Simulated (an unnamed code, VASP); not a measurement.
# SiC (Moissanite 3C): VASP beside the unnamed code, part 2 of 2

One calculation is typed for both programs; each brings its own data sets. How far apart do they land? The cell is taken from a series of runs on this material, whose earlier steps may have relaxed, scaled, displaced or heated it; both programs get it as it stands.

VASP 6.6.1 and the unnamed code.

So far: Starting point; VASP: G0W0 gap, LDA.

### Step 3. The unnamed code: G0W0 gap, LDA

Level of this step: the unnamed code beside VASP: G0W0 on Kohn-Sham DFT, plane waves, LDA (unnamed code).

Unnamed-code runs on PAW files that the input asks for by source.

The same cell, functional (in two slightly different forms) and mesh now go to the unnamed code, which takes its cutoff from its data sets.

The input, input.yaml:

```yaml
crystal:
  lattice:
    - [0.0, 2.179, 2.179]
    - [2.179, 0.0, 2.179]
    - [2.179, 2.179, 0.0]
  atoms:
    - { symbol: Si, position: [0.0, 0.0, 0.0] }
    - { symbol: C, position: [0.25, 0.25, 0.25] }
kpoints:
  mp_grid: { grid: [10, 10, 10] }
hamiltonian:
  xc: lda
  pseudopotentials: { kind: paw, source: dft }
scf:
  occupations: { method: fixed }
gw:
  n_empty_bands: 185
  ecut_chi: 250
  qp_bands: [v2, c2]
  qp_kpoints: band_edges
  screening: { model: contour_deformation }
```

Launch:

```bash
$ dft run input.yaml --threads 3 --pin off --max-ram 92160MiB --backend cuda --events-out ev --progress --plain --runs-dir out --devices 1 --max-vram 13GiB
```

Numbers of over 12 decimals in the logs are rounded to 6 here.

Output:

```text
GPUs: using 1 of 1 available (devices: 1).
Engine: dft, x86_64-unknown-linux-gnu
Pseudopotentials: kind: paw
Pseudopotential: Si, paw, valence charge 4, recommended cutoff 460 eV (normal), Si.paw
Pseudopotential: C, paw, valence charge 4, recommended cutoff 820 eV (normal), C.paw
Functional definition: SPW92
  exchange = slater_x
  correlation = pw_c
device memory: the entry about to start is reckoned to put 0.7 GiB on a device that reports 62.1 GiB free (of which the cap on the GPU budget leaves the run 13.0 GiB)
GPU FFT provider: cuFFT
GPU libraries: cuBLAS 13.8.2, cuFFT 12.4.0, cuSOLVER 12.3.4
Crystal: 2 atoms, lattice volume = 20.692 Å³
Basis set: ecut = 820 eV, 1067 PW (Γ)
Bands: 8, of which v1, the nominal top of the filled ones, is band 4 counted from 1 (3 counted from 0)
Symmetry: 24 space group operations
Space group: F-43m (ITA 216), of the structure as read, at distance tolerance 2.7e-5 Å
k-points: 47 of 1000 (time reversal used)
Non-local potential: Si, projectors of the file, l = 0: 2, l = 1: 3, l = 2: 1
Non-local potential: C, projectors of the file, l = 0: 2, l = 1: 2
PAW form: soft (Blöchl's): semilocal exchange-correlation on the pseudo side does not see the compensation charge
PAW frozen core: Si, regenerated for the run's functional, and the local potential with it (the file was generated under x = pbe(κ = 0.804, μ = 0.219515), c = pbe(β = 0.066725))
PAW frozen core: C, regenerated for the run's functional, and the local potential with it (the file was generated under x = pbe(κ = 0.804, μ = 0.219515), c = pbe(β = 0.066725))
PAW one-centre angular grid: Si, 110 points (default); XC on 64 Gauss nodes
PAW one-centre angular grid: C, 110 points (default); XC on 64 Gauss nodes
Initial density: superposition of atomic densities (chi_scale 0.1, normalization cell, long waves kept (reshape's long-wave potential 0.00 eV rms))
Initial wavefunctions: pseudopotential atomic-orbital guess
GPU buffer pool allocated for 27000 grid points (all kernels)
GPU transforms: local potential and band sums: pruned to the plane-wave sphere, on 30×30×30
Functional: x = slater, c = lda
SCF iter   1: F=—  HF=-853.701754 eV  |F-HF|=—  |Δ(HF+E_count)|=         —  Δρ=1.39e-1  dr2=4.84e0  ethr=3.10e-3  ⟨swp⟩=4.4  Hψ=2702  notcnv=0  defer=85
preconditioner: auto → none  [insulator: Δε(μ)=3.350 eV  Ē_g=14.649 eV  n_scr=0 (ndim 8)  ℏωp=23.1 eV  f_vac=0.000  ε∞_Penn≈3.5]
SCF iter   2: F=—  HF=-852.243928 eV  |F-HF|=—  |Δ(HF+E_count)|=    1.46e0  Δρ=5.08e-2  dr2=3.60e-1  ethr=3.10e-3  ⟨swp⟩=3.1  Hψ=1256  notcnv=0  defer=79
SCF iter   3: F=—  HF=-852.134982 eV  |F-HF|=—  |Δ(HF+E_count)|=   1.09e-1  Δρ=1.90e-2  dr2=3.91e-2  ethr=3.10e-3  ⟨swp⟩=2.1  Hψ=874  notcnv=0  defer=85
SCF iter   4: F=—  HF=-852.125154 eV  |F-HF|=—  |Δ(HF+E_count)|=   9.83e-3  Δρ=1.22e-3  dr2=1.49e-4  ethr=4.88e-4  ⟨swp⟩=2.0  Hψ=469  notcnv=0  defer=87
SCF iter   5: F=—  HF=-852.125192 eV  |F-HF|=—  |Δ(HF+E_count)|=   3.86e-5  Δρ=1.84e-4  dr2=2.28e-6  ethr=1.86e-6  ⟨swp⟩=2.6  Hψ=589  notcnv=0  defer=87
SCF iter   6: F=—  HF=-852.125192 eV  |F-HF|=—  |Δ(HF+E_count)|=   1.76e-7  Δρ=2.44e-5  dr2=1.17e-7  ethr=1.25e-9  ⟨swp⟩=6.0  Hψ=2204  notcnv=0
SCF iter   7: F=-852.125192 eV  HF=-852.125192 eV  |F-HF|=7.74e-10  |Δ(HF+E_count)|=   3.38e-8  Δρ=3.04e-6  dr2=1.20e-9  ethr=1.25e-9  ⟨swp⟩=2.3  Hψ=758  notcnv=0
SCF 1 converged in 7 iterations: F = -852.125192 eV  dr2 = 1.20e-9
  greatest PAW one-centre occupation: 0.498 electrons in one spin orbital (limit 2), on the Si atom at site 0 (counted from 0), in its partial waves of l = 0
device memory: the entry about to start is reckoned to put 0.9 GiB on a device that reports 62.1 GiB free (of which the cap on the GPU budget leaves the run 13.0 GiB)
NSCF: frozen V_eff on 47 k-points, pencils in batches of 32, up to order 32
the band table was solved once the SCF had ended and its energy, with any forces and stress, was formed, with the checks that follow a solve (3444 applications of the Hamiltonian). They found nothing against the state; the energy, forces and stress were not computed again (output.eigenvalues in the input reference)
device memory: the entry about to start is reckoned to put 4.1 GiB on a device that reports 62.7 GiB free (of which the cap on the GPU budget leaves the run 13.0 GiB)
NSCF: frozen V_eff on 47 k-points
G₀W₀ screening: q 1/47
[... further progress lines ...]
device memory: the entry about to start is reckoned to put 0.3 GiB on a device that reports 53.9 GiB free (of which the cap on the GPU budget leaves the run 13.0 GiB)
NSCF: frozen V_eff on 1 k-points
device memory: the entry about to start is reckoned to put 0.3 GiB on a device that reports 53.9 GiB free (of which the cap on the GPU budget leaves the run 13.0 GiB)
NSCF: frozen V_eff on 1 k-points
SCF converged after 7 iterations
Free energy (F): -852.125192 eV
Harris-Foulkes:  -852.125192 eV  (|F-HF|=7.74e-10)
Internal energy: -852.125192 eV  (E = F + TS)
E sigma→0 (E₀):  -852.125192 eV
Fermi energy:    9.271393 eV
--- Per-component energies (eV) ---
  E_band       = 27.232946
  E_kinetic    = 150.457029
  E_local      = -112.496695  (includes V_loc(G=0)·N_el)
  E_nonlocal   = 45.101990
  E_hartree    = 31.440383
  E_xc         = -112.041828
  E_vxc        = -109.997927  (∫ρ·V_xc dr)
  E_paw        = -569.949613  (= ΣΔE_a)
  E_vpaw       = -8.712486  (= ΣTr[D̂ρ^β])
  E_aug_tail   = -0.000005  (compensation charges beyond the density's cutoff)
  E_ewald      = -284.783780
  E_core_change = 0.147327  (= ΣΔE_core)
  E_smearing   = -0.000000  (= −TS)
  E_closure    = 0.000000  (closes the sum)
  Σ components = -852.125192   (vs F -852.125192, Δ=0.00e0)
--- Band table (eV; the first three rows and the last of 47) ---
  k-point 0: bands = ["-6.0534", "9.2714", "9.2714", "9.2714", "15.5418", "16.4666", "16.4666", "16.4666"]
  k-point 1: bands = ["-5.8573", "8.2719", "9.1365", "9.1365", "15.7568", "16.7091", "16.7091", "16.7615"]
  k-point 2: bands = ["-5.2773", "6.1606", "8.8275", "8.8275", "15.4238", "17.0708", "17.0708", "17.9617"]
  k-point 46: bands = ["-0.7330", "2.1181", "4.4466", "4.6732", "13.8955", "17.1979", "19.2151", "20.3190"]
--- G₀W₀: contour deformation, 7 samples at zero and on the imaginary axis and 3 off it, 1000 q-points, 185 empty bands' worth ---
  eigenvalues of the whole cell's RPA ε∞ on this k-mesh (on a slab, of 1 + 4πα/V) = 6.7143, 6.7143, 6.7143; static W/v taken at q = 0 is 0.148937
  bands read: the sum over 189 bands ends inside a degenerate multiplet in 4 slots, whose members it reads at an even weight; the widest, k=0: bands 189 to 190 (counted from 1) at 1/2 each
  gw.qp_kpoints: band_edges: 17 of 47 stored k-points solved, in 1 pass; an edge of the gap read off the rows below is read off those points alone
    valence top: of the k-points left out ik 7 came nearest to being solved in a further pass, in band 4 (counted from 1, as in the quasiparticle table): it holds the edge there only if its correction is more favourable than any solved in that band by at least 0.623 eV; those differ by 0.184 eV
    conduction bottom: of the k-points left out ik 28 came nearest to being solved in a further pass, in band 5 (counted from 1, as in the quasiparticle table): it holds the edge there only if its correction is more favourable than any solved in that band by at least 0.636 eV; those differ by 0.254 eV
    ik  band        ε_KS         Σx   Σc(E_QP)       V_xc       Z   E_QP_lin       E_QP  E_QP is
     0     3      9.2714   -18.2026     1.6877   -15.8827  0.7873     8.6364     8.6392  root
     0     4      9.2714   -18.2026     1.6877   -15.8827  0.7873     8.6364     8.6392  root
     0     5     15.5418    -9.6872    -5.4946   -15.5730  0.7789    15.9347    15.9330  root
     0     6     16.4666    -8.1587    -5.3848   -14.2581  0.7954    17.1860    17.1812  root
     1     3      9.1365   -18.2185     1.7236   -15.8536  0.7869     8.4923     8.4952  root
     1     4      9.1365   -18.2185     1.7236   -15.8536  0.7869     8.4923     8.4952  root
     1     5     15.7568    -9.1604    -5.4448   -15.0793  0.7840    16.2332    16.2309  root
     1     6     16.7091    -8.0994    -5.4808   -14.3045  0.7925    17.4384    17.4334  root
     2     3      8.8275   -18.2889     1.8174   -15.8080  0.7857     8.1608     8.1640  root
     2     4      8.8275   -18.2889     1.8174   -15.8080  0.7857     8.1608     8.1640  root
     2     5     15.4238    -8.8613    -5.2559   -14.6669  0.7941    15.9761    15.9735  root
     2     6     17.0708    -7.7750    -5.6279   -14.1364  0.7884    17.8101    17.8043  root
     3     3      8.5100   -18.4010     1.9241   -15.7892  0.7843     7.8187     7.8224  root
     3     4      8.5100   -18.4010     1.9241   -15.7892  0.7843     7.8187     7.8224  root
     3     5     15.0108    -8.9796    -5.1371   -14.6726  0.7977    15.5692    15.5667  root
     3     6     16.9449    -7.1814    -5.5651   -13.4628  0.7917    17.6666    17.6613  root
     4     3      8.2906   -18.4992     2.0019   -15.7926  0.7831     7.5819     7.5858  root
     4     4      8.2906   -18.4992     2.0019   -15.7926  0.7831     7.5819     7.5858  root
     4     5     14.7423    -9.1115    -5.0694   -14.7364  0.7996    15.3004    15.2978  root
     4     6     16.5765    -6.8374    -5.4303   -12.9639  0.7965    17.2772    17.2727  root
     5     3      8.2138   -18.5375     2.0297   -15.7971  0.7827     7.4989     7.5030  root
     5     4      8.2138   -18.5375     2.0297   -15.7971  0.7827     7.4989     7.5030  root
     5     5     14.6526    -9.1652    -5.0477   -14.7682  0.8001    15.2104    15.2079  root
     5     6     16.4114    -6.7478    -5.3765   -12.8129  0.7982    17.1043    17.1000  root
[...]
43     3      5.4430   -17.8946     2.7355   -14.3647  0.7639     4.6404     4.6486  root
    43     4      5.4519   -18.3082     2.8817   -14.6140  0.7612     4.6305     4.6393  root
    43     5     11.7557    -7.5985    -4.2556   -12.2541  0.8108    12.1566    12.1557  root
    43     6     14.5933    -7.5871    -4.8446   -13.0691  0.8125    15.2338    15.2308  root
    46     3      4.4466   -18.0539     3.2698   -13.9701  0.7493     3.6255     3.6327  root
    46     4      4.6732   -17.5165     2.9482   -13.7833  0.7560     3.8813     3.8882  root
    46     5     13.8955    -7.5382    -4.8490   -12.9136  0.7975    14.4242    14.4218  root
    46     6     17.1979    -7.5917    -5.5745   -13.8971  0.7903    17.9343    17.9288  root
```

The job ended after 90 s (1 × NVIDIA H100 80GB HBM3 (shared by up to 6 runs) with 3 threads of AMD EPYC 7R13 (Zen 3), shared host; peak memory 1.6 GiB).

### Step 4. Comparison

Known differences besides the potentials themselves: the two LDA forms differ slightly; fixed occupations in the unnamed code, narrow Gaussian smearing in VASP; the cutoff is 820 eV in the unnamed code and 440 eV in VASP; VASP's log shows a relativistic correction to its local exchange, the unnamed code's none; the unnamed code integrates over frequency by contour deformation, VASP on a grid of NOMEGA points; the unnamed code's G0W0 levels solve the quasiparticle equation, VASP's are linearised. Total energies have different zeros and are not compared.

The two programs side by side:

```csv
quantity,unnamed code,VASP,difference
G0W0 gap on the mesh (eV),2.31,2.29,+0.02
Kohn-Sham gap under it (eV),1.32,1.30,+0.01
```

### Step 5. Outcome

```json
{
  "difference in G0W0 gap on the mesh (G0W0 gap, LDA)": "0.021 eV"
}
```

The difference in G0W0 gap on the mesh is 0.021 eV (G0W0 gap, LDA). Such differences can come from data sets, numerical settings and the points named under the comparisons, not from the functional's error against experiment.

[Lines on the potential files, build, host, timing and source positions are cut from VASP's logs without a mark.]

[Logs are printed without paths, hosts, clocks, repeated set-up lines and the standing remarks that a program may print on its own settings, such as how far it seeks lower states.]

[Hosts, paths, dates, database ids (printed as entryN), source tags and the programs' standing remarks are cut or masked in the printed files.]
